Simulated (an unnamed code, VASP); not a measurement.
# Cross-check of SrAlGeH between VASP and the unnamed code, part 2 of 2

Aim: how closely do two programs agree when they are given the same cell, functional and k mesh? The cell is taken from a series of runs on this material, whose earlier steps may have relaxed, scaled, displaced or heated it; both programs get it as it stands.

VASP 6.6.1 and the unnamed code.

So far: The starting structure; VASP: dielectric response, LDA.

## Step 3: unnamed code: dielectric response, LDA

Level of this step: the unnamed code beside VASP: Kohn-Sham DFT, plane waves, LDA (unnamed code).

The unnamed code runs on its default PAW (the set named soft_2) files.

The same cell, functional (in two slightly different forms) and mesh now go to the unnamed code, which takes its cutoff from its data sets.

The input, input.yaml:

```yaml
crystal:
  lattice:
    - [4.2657904268, 0.0, 0.0]
    - [-2.1328952134, 3.6942828768, 0.0]
    - [0.0, 0.0, 4.967268]
  atoms:
    - { symbol: Sr, position: [0.3333333333, 0.6666666667, 0.004601] }
    - { symbol: Al, position: [0.0, 0.0, 0.458049] }
    - { symbol: Ge, position: [0.6666666667, 0.3333333333, 0.561296] }
    - { symbol: H, position: [0.0, 0.0, 0.105252] }
kpoints:
  mp_grid: { grid: [6, 6, 4] }
hamiltonian:
  xc: lda
scf:
  occupations: { method: fixed }
dielectric: {}
```

Started as:

```sh
dft run input.yaml --threads 4 --pin off --max-ram 5529MiB --backend cpu --events-out ev --progress --plain --runs-dir out
```

Numbers of over 12 decimals in the logs are rounded to 6 here.

What it wrote:

```text
Engine: dft, aarch64-unknown-linux-gnu
Pseudopotentials: kind: paw
Pseudopotential: Sr, paw, valence charge 10, recommended cutoff 420 eV (normal), Sr.paw
Pseudopotential: Al, paw, valence charge 3, recommended cutoff 420 eV (normal), Al.paw
Pseudopotential: Ge, paw, valence charge 14, recommended cutoff 420 eV (normal), Ge.paw
Pseudopotential: H, paw, valence charge 1, recommended cutoff 420 eV (normal), H.paw
Functional definition: SPW92
  exchange = slater_x
  correlation = pw_c
Crystal: 4 atoms, lattice volume = 78.279 Å³
Basis set: ecut = 420 eV, 1499 PW (Γ), exchange–correlation on 60×60×72 points (8 copies of the dense FFT grid, shifted against one another)
Bands: 18, of which v1, the nominal top of the filled ones, is band 14 counted from 1 (13 counted from 0)
Symmetry: 6 space group operations
k-points: 47 of 144 (irreducible under 2 space group operations, time reversal used)
Non-local potential: Sr, projectors of the file, l = 0: 3, l = 1: 2, l = 2: 2
Non-local potential: Al, projectors of the file, l = 0: 2, l = 1: 2, l = 2: 1
Non-local potential: Ge, projectors of the file, l = 0: 2, l = 1: 2, l = 2: 3, l = 3: 1
Non-local potential: H, projectors of the file, l = 0: 2, l = 1: 1
PAW form: soft (Blöchl's): semilocal exchange-correlation on the pseudo side does not see the compensation charge
PAW frozen core: Sr, regenerated for the run's functional, and the local potential with it (the file was generated under x = pbe(κ = 0.804, μ = 0.219515), c = pbe(β = 0.066725))
PAW frozen core: Al, regenerated for the run's functional, and the local potential with it (the file was generated under x = pbe(κ = 0.804, μ = 0.219515), c = pbe(β = 0.066725))
PAW frozen core: Ge, regenerated for the run's functional, and the local potential with it (the file was generated under x = pbe(κ = 0.804, μ = 0.219515), c = pbe(β = 0.066725))
PAW one-centre angular grid: Sr, 110 points (default); XC on 64 Gauss nodes
PAW one-centre angular grid: Al, 110 points (default); XC on 64 Gauss nodes
PAW one-centre angular grid: Ge, 590 points (default); XC on 64 Gauss nodes
PAW one-centre angular grid: H, 110 points (default); XC on 64 Gauss nodes
Initial density: superposition of atomic densities (neutral atoms: chi_scale 0, normalization atom), corrected by the library's trained network
Initial wavefunctions: pseudopotential atomic-orbital guess
Functional: x = slater, c = lda
SCF iter   1: F=—  HF=-8190.789161 eV  |F-HF|=—  |Δ(HF+E_count)|=         —  Δρ=6.52e-3  dr2=2.14e-2  ethr=1.77e-3  ⟨swp⟩=5.2  Hψ=4101  notcnv=0  defer=35
preconditioner: auto → Resta (q_TF=auto, 2.299 Å⁻¹)  ε∞=4.7  [insulator: Δε(μ)=0.614 eV  Ē_g=6.928 eV  n_scr=20 (ndim 8)  ℏωp=13.3 eV  f_vac=0.000  ε∞_Penn≈4.7]
SCF iter   2: F=—  HF=-8190.783995 eV  |F-HF|=—  |Δ(HF+E_count)|=   5.17e-3  Δρ=3.22e-3  dr2=5.82e-3  ethr=7.64e-5  ⟨swp⟩=2.0  Hψ=1466  notcnv=0  defer=91
SCF iter   3: F=—  HF=-8190.782474 eV  |F-HF|=—  |Δ(HF+E_count)|=   1.52e-3  Δρ=4.66e-4  dr2=1.47e-4  ethr=2.08e-5  ⟨swp⟩=2.8  Hψ=1175  notcnv=0  defer=91
SCF iter   4: F=—  HF=-8190.782461 eV  |F-HF|=—  |Δ(HF+E_count)|=   1.30e-5  Δρ=1.39e-4  dr2=1.49e-5  ethr=5.24e-7  ⟨swp⟩=3.0  Hψ=1548  notcnv=0  defer=91
SCF iter   5: F=—  HF=-8190.782469 eV  |F-HF|=—  |Δ(HF+E_count)|=   7.93e-6  Δρ=6.86e-5  dr2=2.88e-6  ethr=5.33e-8  ⟨swp⟩=2.0  Hψ=1457  notcnv=0  defer=20
SCF iter   6: F=—  HF=-8190.782465 eV  |F-HF|=—  |Δ(HF+E_count)|=   4.47e-6  Δρ=1.94e-5  dr2=3.22e-7  ethr=1.03e-8  ⟨swp⟩=2.0  Hψ=1457  notcnv=0  defer=7
SCF iter   7: F=—  HF=-8190.782465 eV  |F-HF|=—  |Δ(HF+E_count)|=   1.26e-8  Δρ=5.04e-6  dr2=1.56e-8  ethr=1.15e-9  ⟨swp⟩=2.0  Hψ=1504  notcnv=0  defer=7
SCF iter   8: F=—  HF=-8190.782465 eV  |F-HF|=—  |Δ(HF+E_count)|=   2.42e-9  Δρ=1.33e-6  dr2=1.46e-9  ethr=5.57e-11  ⟨swp⟩=2.1  Hψ=1269  notcnv=0  defer=7
SCF iter   9: F=-8190.782465 eV  HF=-8190.782465 eV  |F-HF|=1.27e-11  |Δ(HF+E_count)|=  1.81e-10  Δρ=1.90e-7  dr2=2.84e-11  ethr=1.00e-12  ⟨swp⟩=4.2  Hψ=4320  notcnv=0
SCF 1 converged in 9 iterations: F = -8190.782465 eV  dr2 = 2.84e-11
  greatest PAW one-centre occupation: 0.998 electrons in one spin orbital (limit 2), on the Ge atom at site 2 (counted from 0), in its partial waves of l = 2
DFPT response loops at Γ: preconditioner auto → Resta (q_TF=auto, 2.299 Å⁻¹)  ε∞=9.5 (no band partly filled); β = 1.00, the filter's whole step (`scf.mixing.beta` (0.50) is not read by the response loops at its default; to damp them type it under 1.00, their step now; it binds the ground state too); Broyden in place of MSR1
── the response to a field inside a basis, on 10×10×8 k-points: an SCF that follows is theirs, and a resumed run solves both again ──
Bands: 15, of which v1, the nominal top of the filled ones, is band 14 counted from 1 (13 counted from 0)
k-points: 220
Initial density: handed on by an earlier stage of this run
Initial wavefunctions: pseudopotential atomic-orbital guess (no wavefunctions were taken with the density)
Eigensolver: Dense (220 Hₖ)
SCF iter   1: F=—  HF=-8190.789635 eV  |F-HF|=—  |Δ(HF+E_count)|=         —  Δρ=2.95e-4  dr2=7.23e-5  ethr=1.00e-1
preconditioner: auto → Resta (q_TF=auto, 2.299 Å⁻¹)  ε∞=6.4  [insulator: Δε(μ)=0.593 eV  Ē_g=5.731 eV  n_scr=20 (ndim 8)  ℏωp=13.3 eV  f_vac=0.000  ε∞_Penn≈6.4]
SCF iter   2: F=—  HF=-8190.789620 eV  |F-HF|=—  |Δ(HF+E_count)|=   1.50e-5  Δρ=1.71e-4  dr2=2.36e-5  ethr=2.58e-7
SCF iter   3: F=—  HF=-8190.789616 eV  |F-HF|=—  |Δ(HF+E_count)|=   4.45e-6  Δρ=4.52e-5  dr2=1.92e-6  ethr=8.42e-8
SCF iter   4: F=—  HF=-8190.789615 eV  |F-HF|=—  |Δ(HF+E_count)|=   1.22e-6  Δρ=1.29e-5  dr2=2.80e-7  ethr=6.85e-9
SCF iter   5: F=-8190.789615 eV  HF=-8190.789615 eV  |F-HF|=2.94e-9  |Δ(HF+E_count)|=   4.56e-8  Δρ=2.17e-6  dr2=7.68e-9  ethr=1.00e-9
SCF 1 converged in 5 iterations: F = -8190.789615 eV  dr2 = 7.68e-9
DFPT response loops at Γ: preconditioner auto → Resta (q_TF=auto, 2.299 Å⁻¹)  ε∞=10.0 (no band partly filled); β = 1.00, the filter's whole step (`scf.mixing.beta` (0.50) is not read by the response loops at its default; to damp them type it under 1.00, their step now; it binds the ground state too); Broyden in place of MSR1
SCF converged after 9 iterations
Free energy (F): -8190.782465 eV
Harris-Foulkes:  -8190.782465 eV  (|F-HF|=1.27e-11)
Internal energy: -8190.782465 eV  (E = F + TS)
E sigma→0 (E₀):  -8190.782465 eV
Fermi energy:    7.280276 eV
--- Per-component energies (eV) ---
  E_band       = -245.976183
  E_kinetic    = 393.484358
  E_local      = -3321.848761  (includes V_loc(G=0)·N_el)
  E_nonlocal   = 639.372392
  E_hartree    = 1338.272579
  E_xc         = -295.080709
  E_vxc        = -267.966617  (∫ρ·V_xc dr)
  E_paw        = -4982.351434  (= ΣΔE_a)
  E_vpaw       = -365.561756  (= ΣTr[D̂ρ^β])
  E_aug_tail   = -0.000883  (compensation charges beyond the density's cutoff)
  E_ewald      = -1964.888184
  E_core_change = 2.258178  (= ΣΔE_core)
  E_smearing   = -0.000000  (= −TS)
  E_closure    = 0.000000  (closes the sum)
  Σ components = -8190.782465   (vs F -8190.782465, Δ=0.00e0)
--- Band table (eV; the first three rows and the last of 47) ---
  k-point 0: bands = [... 10 lower, 2.6608, 5.8638, 6.6943, 6.6943, 8.5195, 10.4078, 10.4078, 11.6312]
  k-point 1: bands = [... 10 lower, 1.9393, 6.5343, 6.8763, 6.8763, 8.7434, 9.5880, 9.5880, 10.7502]
  k-point 2: bands = [... 10 lower, 1.2872, 7.1065, 7.1065, 7.2803, 8.6222, 9.1592, 9.1592, 10.0310]
  k-point 46: bands = [... 10 lower, 1.4089, 3.7776, 4.8267, 6.2047, 9.4580, 10.1929, 10.5907, 11.3536]
--- Dielectric response (ions clamped): 3 representative field directions + reference, inside a basis on a mesh of 800 k-points (Σ response iterations 15) ---
  ε∞ (high-frequency dielectric tensor):
       15.306054     0.000000     0.000000
        0.000000    15.306054     0.000000
        0.000000     0.000000    11.943661
  Born effective charges Z* (e; rows j = field, columns β = displacement):
    site 0:
         2.03464    0.00000    0.00000
         0.00000    2.03464   -0.00000
        -0.00000   -0.00000    2.51371
    site 1:
         2.24321    0.00000    0.00000
         0.00000    2.24321    0.00000
         0.00000    0.00000    1.15978
    site 2:
        -2.87323   -0.00000   -0.00000
        -0.00000   -2.87323   -0.00000
        -0.00000    0.00000   -1.99092
    site 3:
        -1.40462   -0.00000    0.00000
        -0.00000   -1.40462    0.00000
        -0.00000    0.00000   -1.68257
  Z* charge neutrality: 2.897e-3 e pre-enforcement
  solved inside a basis spanned on kpoints, on 10×10×8 k-points transformed towards the longest dipole: ε∞ is read to err by 7.4e-2, Z* by 2.7e-2 e (field_mesh: kpoints solves on kpoints); Z* is corrected for what the basis lacks
```

The job ended after 32 s (4 threads of Arm Neoverse V2, shared host; peak memory 1.1 GiB).

In the SCF lines HF is the Harris–Foulkes energy and dr2 the Hartree energy of the density residual, in eV; the loop may stop once dr2 is under the threshold and the program's other checks hold. Hψ counts applications of the Hamiltonian.

## Step 4: Differences

Known differences besides the potentials themselves: the two LDA forms differ slightly; fixed occupations in the unnamed code, narrow Gaussian smearing in VASP; VASP's response is taken on the typed mesh, the unnamed code refines its own for the field response alone; the cutoff is 420 eV in the unnamed code and 410 eV in VASP; VASP's log shows a relativistic correction to its local exchange, the unnamed code's none. Total energies have different zeros and are not compared.

The two programs side by side:

```csv
quantity,unnamed code,VASP,difference
ε∞ xx,15.31,18.37,-16.69 %
ε∞ yy,15.31,18.37,-16.69 %
ε∞ zz,11.94,12.07,-1.07 %
```

## Step 5: Outcome

```
difference in ε∞ xx (dielectric response, LDA) : -17 %
```

The difference in ε∞ xx is -17 % (dielectric response, LDA), beyond the 5 % picked in this series as the mark of a large difference. What causes the difference of the dielectric response, LDA pair stays open here. Such differences can come from data sets, numerical settings and the points named under the comparisons, not from the functional's error against experiment.

## A fault in the set-up: too coarse a k mesh for the dielectric tensor

The run discussed here is shown in an earlier part, not in this one.

The dielectric tensor of VASP's dielectric run of SrAlGeH at LDA comes from a 6×6×4 mesh. It converges far more slowly with the k mesh than the energy does, because the transitions with the least energy weigh most and often lie in a small part of the zone. VASP doesn't warn of that, so only denser meshes can show it.

The rerun has a denser mesh. Changes to INCAR:

```diff
-KPAR = 2
+KPAR = 8
```

KPOINTS:

```
Automatic mesh
0
Gamma
18 18 12
0 0 0
```

KPAR shares the k points among the ranks. Before and after:

| run | k mesh | ε∞ xx | ε∞ zz |
| --- | --- | --- | --- |
| first run | 6×6×4 | 18.373 | 12.073 |
| the same again | 6×6×4 | 18.374 | 12.073 |
| test | 9×9×6 | 15.945 | 12.079 |
| test | 12×12×8 | 15.466 | 11.996 |
| rerun | 18×18×12 | 15.345 | 11.995 |

The last two rows agree within 0.121 in ε∞, so these results are converged in this setting to about that. The first run was on 2 MPI ranks of Intel Xeon Platinum 8488C (Sapphire Rapids), shared host. The new runs used another build of VASP 6.6.1, on 8 MPI ranks of AMD EPYC (Zen 4) in a virtual machine, shared host.

ε∞ xx goes from 18.373 to 15.345 (-16.5 %). These values supersede the first ones. Other numbers and conclusions above still rest on the first settings, and may be off too.

Beside the unnamed code, whose run is unchanged and keeps its own mesh (differences are the unnamed code less VASP):

| quantity | unnamed code | VASP, first | VASP, rerun | difference, first | difference, rerun |
| --- | --- | --- | --- | --- | --- |
| ε∞ xx | 15.306 | 18.373 | 15.345 | -3.067 | -0.039 |
| ε∞ zz | 11.944 | 12.073 | 11.995 | -0.129 | -0.052 |

The rerun lies closer to the unnamed code in every row, so VASP's set-up was at least part of the first difference there.

[Lines on the potential files, build, host, timing and source positions are cut from VASP's logs without a mark.]

[Logs are printed without paths, hosts, clocks, repeated set-up lines and the standing remarks that a program may print on its own settings, such as how far it seeks lower states.]

[Hosts, paths, dates, database ids (printed as entryN), source tags and the programs' standing remarks are cut or masked in the printed files.]

[VASP runs that did not converge can be left out without a line of their own.]
